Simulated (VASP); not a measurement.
# Cs3Ti (Pm-3m) in VASP: further runs

Cs3Ti is run at these levels: PBE; tasks: single point, relaxation of cell and atoms.

All numbers are computed with VASP 6.6.1; they aren't measurements. Logs are shortened: lines on timing, memory, paths and dates and some standing lists are left out, and cuts for length are marked.

## (1) The cell of the first run

The structure is cubic, space group Pm-3m (No. 221). Conventional cell: a = 5.283 Å, b = 5.283 Å, c = 5.283 Å, α = 90.00°, β = 90.00°, γ = 90.00°. Cs (site symmetry 4/mmm) has 8 Cs at 3.74 Å and 4 Ti at 3.74 Å within 4.9 Å. Within 4.9 Å of Ti (site symmetry m-3m) lie 12 Cs at 3.74 Å.

## (2) Single point, PBE

The input, INCAR:

```
PREC     = Accurate       # precision mode
ENCUT    = 500            # plane-wave cutoff, eV
EDIFF    = 1E-6           # SCF threshold, eV
ISMEAR   = 0              # smearing method
SIGMA    = 0.1            # smearing width, eV
LREAL    = False          # projectors in reciprocal space
LASPH    = True           # aspherical terms in the spheres
NELM     = 120            # most SCF steps
ALGO     = Normal         # electronic algorithm
ISIF     = 2              # what is computed and relaxed
LWAVE    = False          # write WAVECAR
LCHARG   = True           # write CHGCAR
GGA      = PE             # functional
LELF     = True           # ELF
LVHAR    = True         
NBANDS   = 28             # bands
GGA_COMPAT= False
```

The input, KPOINTS:

```
regular mesh
0
Gamma
  4 4 4
```

The input, POSCAR:

```
Cs3Ti
1.0
    5.2834263428      0.0000000000      0.0000000000
    0.0000000000      5.2834263428      0.0000000000
    0.0000000000      0.0000000000      5.2834263428
Cs Ti
3 1
Direct
    0.0000000000      0.5000000000      0.5000000000
    0.5000000000      0.0000000000      0.5000000000
    0.5000000000      0.5000000000      0.0000000000
    0.0000000000      0.0000000000      0.0000000000
```

Potentials or basis: VASP PAW PBE potentials, release 64 (Cs_sv, Ti_sv).

Command:

```bash
cat potpaw_PBE.64/Cs_sv/POTCAR potpaw_PBE.64/Ti_sv/POTCAR > POTCAR
mpirun -np 1 vasp_std > vasp.out
```

OUTCAR:

```text
PREC = Accurate
   ENCUT = 500
   EDIFF = 1E-6
   ISMEAR = 0
   LREAL = False
   LASPH = True
   NELM = 120
   ISIF = 2
   GGA = PE

 ion  position               nearest neighbor table
   1  0.000  0.500  0.500-
   2  0.500  0.000  0.500-
   3  0.500  0.500  0.000-
   4  0.000  0.000  0.000-

  LATTYP: Found a simple cubic cell.
 ALAT       =     5.2834263428

  Lattice vectors:

 A1 = (   5.2834263428,   0.0000000000,   0.0000000000)
 A2 = (   0.0000000000,   5.2834263428,   0.0000000000)
 A3 = (   0.0000000000,   0.0000000000,   5.2834263428)

Analysis of symmetry for initial positions (statically):
=====================================================================
 Subroutine PRICEL returns:
 Original cell was already a primitive cell.

 Routine SETGRP: Setting up the symmetry group for a
 simple cubic supercell.

 Subroutine GETGRP returns: Found 48 space group operations
 (whereof 48 operations were pure point group operations)
 out of a pool of 48 trial point group operations.

The static configuration has the point symmetry O_h .

Analysis of symmetry for dynamics (positions and initial velocities):
=====================================================================
 Subroutine PRICEL returns:
 Original cell was already a primitive cell.

 Routine SETGRP: Setting up the symmetry group for a
 simple cubic supercell.

 Subroutine GETGRP returns: Found 48 space group operations
 (whereof 48 operations were pure point group operations)
 out of a pool of 48 trial point group operations.

The dynamic configuration has the point symmetry O_h .

 Subroutine INISYM returns: Found 48 space group operations
 (whereof 48 operations are pure point group operations),
 and found     1 'primitive' translations

----------------------------------------------------------------------------------------

                                     Primitive cell

  volume of cell :     147.4847

  direct lattice vectors                    reciprocal lattice vectors
     5.283426343  0.000000000  0.000000000     0.189271116  0.000000000  0.000000000
     0.000000000  5.283426343  0.000000000     0.000000000  0.189271116  0.000000000
     0.000000000  0.000000000  5.283426343     0.000000000  0.000000000  0.189271116

  length of vectors
     5.283426343  5.283426343  5.283426343     0.189271116  0.189271116  0.189271116

  position of ions in fractional coordinates (direct lattice)
     0.000000000  0.500000000  0.500000000
     0.500000000  0.000000000  0.500000000
     0.500000000  0.500000000  0.000000000
     0.000000000  0.000000000  0.000000000

  ion indices of the primitive-cell ions
   primitive index   ion index
                 1           1
                 2           2
                 3           3
                 4           4

----------------------------------------------------------------------------------------

 KPOINTS: regular mesh

Automatic generation of k-mesh.
 Grid dimensions read from file:
 generate k-points for:    4    4    4

 Generating k-lattice:

  Cartesian coordinates                     Fractional coordinates (reciprocal lattice)
     0.047317779  0.000000000  0.000000000     0.250000000  0.000000000  0.000000000
     0.000000000  0.047317779  0.000000000     0.000000000  0.250000000  0.000000000
     0.000000000  0.000000000  0.047317779     0.000000000  0.000000000  0.250000000

  Length of vectors
     0.047317779  0.047317779  0.047317779

  Shift w.r.t. Gamma in fractional coordinates (k-lattice)
     0.000000000  0.000000000  0.000000000

 Subroutine IBZKPT returns following result:
 ===========================================

 Found     10 irreducible k-points:

 Following reciprocal coordinates:
            Coordinates               Weight
  0.000000  0.000000  0.000000      1.000000
  0.250000  0.000000  0.000000      6.000000
  0.500000  0.000000  0.000000      3.000000
  0.250000  0.250000  0.000000     12.000000
  0.500000  0.250000  0.000000     12.000000
  0.500000  0.500000  0.000000      3.000000
[... 41 lines left out ...]
  ext. energy  EPLUGINS =         0.00000000
  ---------------------------------------------------
  free energy    TOTEN  =        -4.56948295 eV

  energy without entropy =       -4.50533146  energy(sigma->0) =       -4.53740720

 E-fermi :   4.3896     XC(G=0):  -9.0638

 val. band max:        4.3313149166   @ k =   0.5000   0.0000   0.0000
 cond. band min:       4.4119504061   @ k =   0.5000   0.2500   0.2500
 fundamental gap:      0.0806354895
 Fermi energy:         4.3895999152

 k-point     1 :       0.0000    0.0000    0.0000
  band No.  band energies     occupation
      1     -52.9490      2.00000
      2     -29.2137      2.00000
      3     -29.2137      2.00000
      4     -29.2137      2.00000
      5     -19.2195      2.00000
      6     -18.6334      2.00000
[... 20 lines left out ...]
     27       6.9581      0.00000
     28       6.9581      0.00000

 k-point     2 :       0.2500    0.0000    0.0000
  band No.  band energies     occupation
      1     -52.9490      2.00000
      2     -29.2139      2.00000
      3     -29.2137      2.00000
      4     -29.2137      2.00000
      5     -19.1483      2.00000
      6     -18.7119      2.00000
[... 20 lines left out ...]
     27       6.3202      0.00000
     28       7.2254      0.00000

 k-point     3 :       0.5000    0.0000    0.0000
  band No.  band energies     occupation
      1     -52.9490      2.00000
      2     -29.2141      2.00000
      3     -29.2137      2.00000
      4     -29.2137      2.00000
      5     -19.0309      2.00000
      6     -18.8366      2.00000
[... 20 lines left out ...]
     27       5.7742      0.00000
     28       7.9742      0.00000

 k-point     4 :       0.2500    0.2500    0.0000
  band No.  band energies     occupation
      1     -52.9490      2.00000
      2     -29.2139      2.00000
      3     -29.2139      2.00000
      4     -29.2137      2.00000
      5     -19.0838      2.00000
      6     -18.7336      2.00000
[... 144 lines left out ...]
     27       6.7900      0.00000
     28       7.4287      0.00000

 k-point     9 :       0.5000    0.5000    0.2500
  band No.  band energies     occupation
      1     -52.9490      2.00000
      2     -29.2140      2.00000
      3     -29.2140      2.00000
      4     -29.2138      2.00000
      5     -18.8288      2.00000
      6     -18.8267      2.00000
[... 20 lines left out ...]
     27       6.3853      0.00000
     28       6.3853      0.00000

 k-point    10 :       0.5000    0.5000    0.5000
  band No.  band energies     occupation
      1     -52.9490      2.00000
      2     -29.2140      2.00000
      3     -29.2140      2.00000
      4     -29.2140      2.00000
      5     -18.8241      2.00000
      6     -18.8241      2.00000
[... 20 lines left out ...]
     27       7.1528      0.00000
     28       7.1528      0.00000

------------------------ aborting loop because EDIFF is reached ----------------------------------------

  FORCE on cell =-STRESS in cart. coord.  units (eV):
  Direction    XX          YY          ZZ          XY          YZ          ZX
  --------------------------------------------------------------------------------------
  -------------------------------------------------------------------------------------
  Total        4.6163415      4.6163415      4.6163415      0.0000000     -0.0000000     -0.0000000
  in kB       50.1489151     50.1489151     50.1489151      0.0000000     -0.0000000     -0.0000000
  external PRESSURE =      50.1489151 kB  Pullay stress =       0.0000000 kB

 VOLUME and BASIS-vectors are now :
 -----------------------------------------------------------------------------
  energy-cutoff  :      500.00
  volume of cell :      147.48
      direct lattice vectors                 reciprocal lattice vectors
     5.283426343  0.000000000  0.000000000     0.189271116  0.000000000  0.000000000
     0.000000000  5.283426343  0.000000000     0.000000000  0.189271116  0.000000000
     0.000000000  0.000000000  5.283426343     0.000000000  0.000000000  0.189271116

 POSITION                                       TOTAL-FORCE (eV/Angst)
 -----------------------------------------------------------------------------------
      0.00000      2.64171      2.64171         0.000000      0.000000      0.000000
      2.64171      0.00000      2.64171         0.000000      0.000000      0.000000
      2.64171      2.64171      0.00000         0.000000      0.000000      0.000000
      0.00000      0.00000      0.00000         0.000000      0.000000      0.000000
 -----------------------------------------------------------------------------------
    total drift:                                0.000000     -0.000000     -0.000000

  FREE ENERGIE OF THE ION-ELECTRON SYSTEM (eV)
  ---------------------------------------------------
  free  energy   TOTEN  =        -4.5694829463 eV

  energy  without entropy=       -4.5053314588  energy(sigma->0) =       -4.53740720
```

Wall time 42 s (1 thread of Intel Xeon Platinum 8259CL at 2.50GHz (Skylake/Cascade Lake), shared host); peak memory 0.25 GiB.

Results:

* Free energy: -4.5695 eV
* Pressure: 5.0 GPa
* Band gap on the k mesh: zero (an odd number of electrons rules out a gap without spin polarisation)

Caveat: the cell stands under pressure; spin-orbit coupling is left out, which moves the levels of the heavy elements.

## (3) Single point, PBE

This run uses another cell than the first one, of 67.37 Å³/atom.

The input, INCAR:

```
SYSTEM = Cs3Ti
PREC = Accurate
ENCUT = 500
EDIFF = 1E-6
ISMEAR = 0
SIGMA = 0.1
LREAL = .FALSE.
LASPH = .TRUE.
NELM = 120
ALGO = Normal
ISIF = 2
LWAVE = .FALSE.
LCHARG = .TRUE.
GGA = PE
LELF = .TRUE.
LVHAR = .TRUE.
NBANDS = 28
GGA_COMPAT = .FALSE.
```

The input, KPOINTS:

```
regular mesh
0
G
  4 4 4
  0 0 0
```

The input, POSCAR:

```
Cs3Ti
1.0
    6.4591834480      0.0000000000      0.0000000000
    0.0000000000      6.4591834480      0.0000000000
    0.0000000000      0.0000000000      6.4591834480
Cs Ti
3 1
Direct
    0.0000000000      0.5000000000      0.5000000000
    0.5000000000      0.0000000000      0.5000000000
    0.5000000000      0.5000000000      0.0000000000
    0.0000000000      0.0000000000      0.0000000000
```

Potentials or basis: VASP PAW PBE potentials, release 64 (Cs_sv, Ti_sv).

Command:

```bash
cat potpaw_PBE.64/Cs_sv/POTCAR potpaw_PBE.64/Ti_sv/POTCAR > POTCAR
mpirun -np 1 vasp_std > vasp.out
```

Run time: 1.9 min. Hardware: 1 thread of Intel Xeon Platinum 8259CL at 2.50GHz (Skylake/Cascade Lake), shared host; peak memory 0.34 GiB.

The run converged. Its results:

| Item | Value |
| --- | --- |
| Free energy | -5.8275 eV |
| Pressure | 0.0 GPa |
| Band gap on the k mesh | zero (an odd number of electrons rules out a gap without spin polarisation) |

Levels at points of the mesh, in eV from the Fermi level:
```
           k point  band 18  band 19  band 20  band 21  band 22  band 23
(0.00, 0.00, 0.00)    -0.36    -0.26    -0.26     0.01     0.01     0.01
(0.50, 0.00, 0.00)    -0.78    -0.04     0.07     0.16     0.16     0.16
(0.50, 0.50, 0.00)    -0.06    -0.02    -0.02     0.09     0.15     0.15
(0.50, 0.50, 0.50)    -0.22    -0.22    -0.22     0.19     0.19     1.02
```

Caveat: spin-orbit coupling is left out, which moves the levels of the heavy elements.

## (4) Relaxation of cell and atoms, PBE

The input, INCAR:

```
PREC = Accurate ; ENCUT = 500
EDIFF = 1E-7 ; ISMEAR = 0
SIGMA = 0.1 ; LREAL = F
LASPH = T ; NELM = 120
ALGO = Normal ; ISIF = 3
LWAVE = F ; LCHARG = F
GGA = PE ; IBRION = 2
NSW = 90 ; EDIFFG = -0.04
GGA_COMPAT = F ; NELMIN = 4
```

The input, KPOINTS:

```
Automatic mesh
0
Gamma
  4 4 4
```

The input, POSCAR:

```
Cs3Ti
1.0
    5.2834263428      0.0000000000      0.0000000000
    0.0000000000      5.2834263428      0.0000000000
    0.0000000000      0.0000000000      5.2834263428
Cs Ti
3 1
Direct
    0.0000000000      0.5000000000      0.5000000000
    0.5000000000      0.0000000000      0.5000000000
    0.5000000000      0.5000000000      0.0000000000
    0.0000000000      0.0000000000      0.0000000000
```

Command:

```bash
cat potpaw_PBE.64/Cs_sv/POTCAR potpaw_PBE.64/Ti_sv/POTCAR > POTCAR
mpirun -np 1 vasp_std > vasp.out
```

Run time: 7.5 min. Hardware: 1 thread of Intel Xeon Platinum 8259CL at 2.50GHz (Skylake/Cascade Lake), shared host; peak memory 0.25 GiB.

The run converged. Its results:

```
Free energy                           : -5.7688 eV
Relaxed volume                        : 66.15 Å³/atom
Relaxed cell                          : a = 6.420 Å, b = 6.420 Å, c = 6.420 Å, α = 90.00°, β = 90.00°, γ = 90.00°
Space group after relaxing (to 0.1 Å) : Pm-3m (No. 221)
Energy gained by relaxing             : 299.8 meV/atom
Ionic steps                           : 5
Pressure after relaxing               : 0.0 GPa
```

Step by step:
```
step  energy change (eV)  largest force (eV/Å)  pressure (GPa)  volume (Å³)
   1              0.0000                0.0000            5.00       147.48
   2             -0.6153                0.0000            2.80       173.43
   3             -1.1477                0.0000            0.54       231.79
   4             -1.1947                0.0000            0.13       254.90
   5             -1.1993                0.0000            0.00       264.60
```

Final structure:
```
CELL_PARAMETERS angstrom
6.41993 0.00000 0.00000
0.00000 6.41993 0.00000
0.00000 0.00000 6.41993
ATOMIC_POSITIONS crystal
Cs 0.00000 0.50000 0.50000
Cs 0.50000 0.00000 0.50000
Cs 0.50000 0.50000 0.00000
Ti 0.00000 0.00000 0.00000
```

Levels at points of the mesh, in eV from the Fermi level:
```
           k point  band 16  band 17  band 18  band 19  band 20  band 21  band 22  band 23
(0.00, 0.00, 0.00)    -9.91    -2.46    -0.38    -0.28    -0.28     0.00     0.00     0.00
(0.50, 0.00, 0.00)    -9.96    -1.66    -0.78    -0.04     0.07     0.16     0.16     0.17
(0.50, 0.50, 0.00)    -9.87    -1.32    -0.06    -0.02    -0.02     0.09     0.15     0.15
(0.50, 0.50, 0.50)    -9.87    -1.57    -0.22    -0.22    -0.22     0.20     0.20     1.15
```

Caveat: the volume moved by over 15 % at a fixed basis, so the end points are rough; the highest band isn't always empty, so the run may have too few bands; spin-orbit coupling is left out, which moves the levels of the heavy elements.

## (5) Single point, PBE

This run uses another cell than the first one, of 67.37 Å³/atom.

The input, INCAR:

```
PREC = Accurate
ENCUT = 500
EDIFF = 1E-6
ISMEAR = 0
SIGMA = 0.1
LREAL = F
LASPH = T
NELM = 120
ALGO = Normal
ISIF = 2
LWAVE = F
LCHARG = F
GGA = PE
NBANDS = 28
GGA_COMPAT = F
```

The input, KPOINTS:

```
Automatic mesh
0
Gamma
  8 8 8
```

The input, POSCAR:

```
Cs3Ti
1.0
    6.4591834480      0.0000000000      0.0000000000
    0.0000000000      6.4591834480      0.0000000000
    0.0000000000      0.0000000000      6.4591834480
Cs Ti
3 1
Direct
    0.0000000000      0.5000000000      0.5000000000
    0.5000000000      0.0000000000      0.5000000000
    0.5000000000      0.5000000000      0.0000000000
    0.0000000000      0.0000000000      0.0000000000
```

Command:

```bash
cat potpaw_PBE.64/Cs_sv/POTCAR potpaw_PBE.64/Ti_sv/POTCAR > POTCAR
mpirun -np 1 vasp_std > vasp.out
```

It took 4.2 min on 1 thread of Intel Xeon Platinum 8259CL at 2.50GHz (Skylake/Cascade Lake), shared host; peak memory 0.46 GiB.

It converged, with:

| Item | Value |
| --- | --- |
| Free energy | -5.8327 eV |
| Pressure | 0.0 GPa |
| Band gap on the k mesh | zero (an odd number of electrons rules out a gap without spin polarisation) |

Levels at points of the mesh, in eV from the Fermi level:
| k point | band 17 | band 18 | band 19 | band 20 | band 21 | band 22 | band 23 | band 24 |
| --- | --- | --- | --- | --- | --- | --- | --- | --- |
| (0.00, 0.00, 0.00) | -2.47 | -0.38 | -0.27 | -0.27 | 0.00 | 0.00 | 0.00 | 1.70 |
| (0.50, 0.00, 0.00) | -1.69 | -0.80 | -0.04 | 0.07 | 0.15 | 0.15 | 0.16 | 0.55 |
| (0.50, 0.50, 0.00) | -1.35 | -0.07 | -0.03 | -0.03 | 0.09 | 0.15 | 0.15 | 0.23 |
| (0.50, 0.50, 0.50) | -1.58 | -0.22 | -0.22 | -0.22 | 0.19 | 0.19 | 1.01 | 1.01 |

Caveat: spin-orbit coupling is left out, which moves the levels of the heavy elements.

## (6) Relaxation of cell and atoms, PBE

This run uses another cell than the first one, of 67.37 Å³/atom.

The input, INCAR:

```
PREC = Accurate ; ENCUT = 500
EDIFF = 1E-7 ; ISMEAR = 0
SIGMA = 0.1 ; LREAL = False
LASPH = True ; NELM = 120
ALGO = Normal ; ISIF = 3
LWAVE = False ; LCHARG = False
GGA = PE ; IBRION = 2
NSW = 100 ; EDIFFG = -0.01
GGA_COMPAT = False ; NELMIN = 4
```

The input, KPOINTS:

```
regular mesh
0
Gamma
  8 8 8
```

POSCAR is that of step 5.

Potentials or basis: VASP PAW PBE potentials, release 64 (Cs_sv, Ti_sv).

Command:

```bash
cat potpaw_PBE.64/Cs_sv/POTCAR potpaw_PBE.64/Ti_sv/POTCAR > POTCAR
mpirun -np 1 vasp_std > vasp.out
```

Wall time 5.3 min (1 thread of Intel Xeon Platinum 8259CL at 2.50GHz (Skylake/Cascade Lake), shared host); peak memory 0.43 GiB.

Results (log left out):

```
Free energy             : -5.8327 eV
Pressure after relaxing : 0.0 GPa
Band gap on the k mesh  : zero (an odd number of electrons rules out a gap without spin polarisation)
```

Final structure:
```yaml
crystal:
  lattice:
    - [6.45918, 0.00000, 0.00000]
    - [0.00000, 6.45918, 0.00000]
    - [0.00000, 0.00000, 6.45918]
  atoms:
    - { symbol: Cs, position: [0.00000, 0.50000, 0.50000] }
    - { symbol: Cs, position: [0.50000, 0.00000, 0.50000] }
    - { symbol: Cs, position: [0.50000, 0.50000, 0.00000] }
    - { symbol: Ti, position: [0.00000, 0.00000, 0.00000] }
```

Levels at points of the mesh, in eV from the Fermi level:
```tsv
k point	band 16	band 17	band 18	band 19	band 20	band 21	band 22	band 23
(0.00, 0.00, 0.00)	-9.95	-2.47	-0.38	-0.27	-0.27	0.00	0.00	0.00
(0.50, 0.00, 0.00)	-9.99	-1.69	-0.80	-0.04	0.07	0.15	0.15	0.16
(0.50, 0.50, 0.00)	-9.91	-1.35	-0.07	-0.03	-0.03	0.09	0.15	0.15
(0.50, 0.50, 0.50)	-9.91	-1.58	-0.22	-0.22	-0.22	0.19	0.19	1.01
```

Caveat: the relaxation stopped at its first step, so nothing moved; spin-orbit coupling is left out, which moves the levels of the heavy elements.

## (7) Overview

| task | cell | k mesh | gap on the mesh (eV) | pressure (GPa) |
| --- | --- | --- | --- | --- |
| single point | a = 5.283 Å, 4 atoms | 4 × 4 × 4 | none | 5.0 |
| single point | a = 6.459 Å, 4 atoms | 4 × 4 × 4 | none | 0.0 |
| relaxation of cell and atoms | relaxed from a = 5.283 Å, 4 atoms | 4 × 4 × 4 | - | 0.0 |
| single point | a = 6.459 Å, 4 atoms | 8 × 8 × 8 | none | 0.0 |
| relaxation of cell and atoms | relaxed from a = 6.459 Å, 4 atoms | 8 × 8 × 8 | none | 0.0 |

Alike in all rows: level PBE; potentials or basis VASP PAW PBE potentials, release 64 (Cs_sv, Ti_sv); no spin polarisation; cutoff (eV) 500; smearing gaussian 0.1 eV.

Caveats: spin-orbit coupling is left out, which moves the levels of the heavy elements; the cell stands under pressure (at least some runs); the volume moved by over 15 % at a fixed basis, so the end points are rough (at least some runs); the highest band isn't always empty, so the run may have too few bands (at least some runs); the relaxation stopped at its first step, so nothing moved (at least some runs).

Absolute energies hang on the potentials; compare differences alone.

The «fundamental gap» in VASP's log is the distance between the sampled levels on either side of the Fermi energy, which even a metal has on a finite mesh.

A second look at the settings:

There is a warning in the output of some of the VASP runs behind these results:

```
Your highest band is occupied at some k-points! Unless you are
performing a calculation for an insulator or semiconductor, without
unoccupied bands, you have included TOO FEW BANDS!! Please increase
the parameter NBANDS in file INCAR to ensure that the highest band
is unoccupied at all k-points. It is always recommended to include
a few unoccupied bands to accelerate the convergence of
molecular-dynamics runs (even for insulators or semiconductors),
since the presence of unoccupied bands improves wavefunction
prediction and helps to suppress 'band-crossings'.
```

With so few bands the highest one wasn't always empty. A run without an empty band can't tell whether further states should be occupied, and if they should, its results are off.

Each run in the table below was done again with the change shown and all else as before. The warning no longer appears. No other runs are compared here.

| run | change | quantity | first run | second run |
| --- | --- | --- | --- | --- |
| Cs3Ti, PBE, 4×4×4 mesh | NBANDS default → 33 | relaxed volume per atom (Å³) | 66.15 | 66.22 |
| Cs3Ti, PBE, 8×8×8 mesh | NBANDS default → 33 | energy per atom, σ → 0 (eV) | -1.4431 | -1.4431 |

The values in the table hardly move, which could only be known by checking.

All runs used VASP 6.6.1, the later ones in a build with local bug fixes. The second runs took 210 s to 5.7 min each on one core of an Intel Xeon, on a shared host.
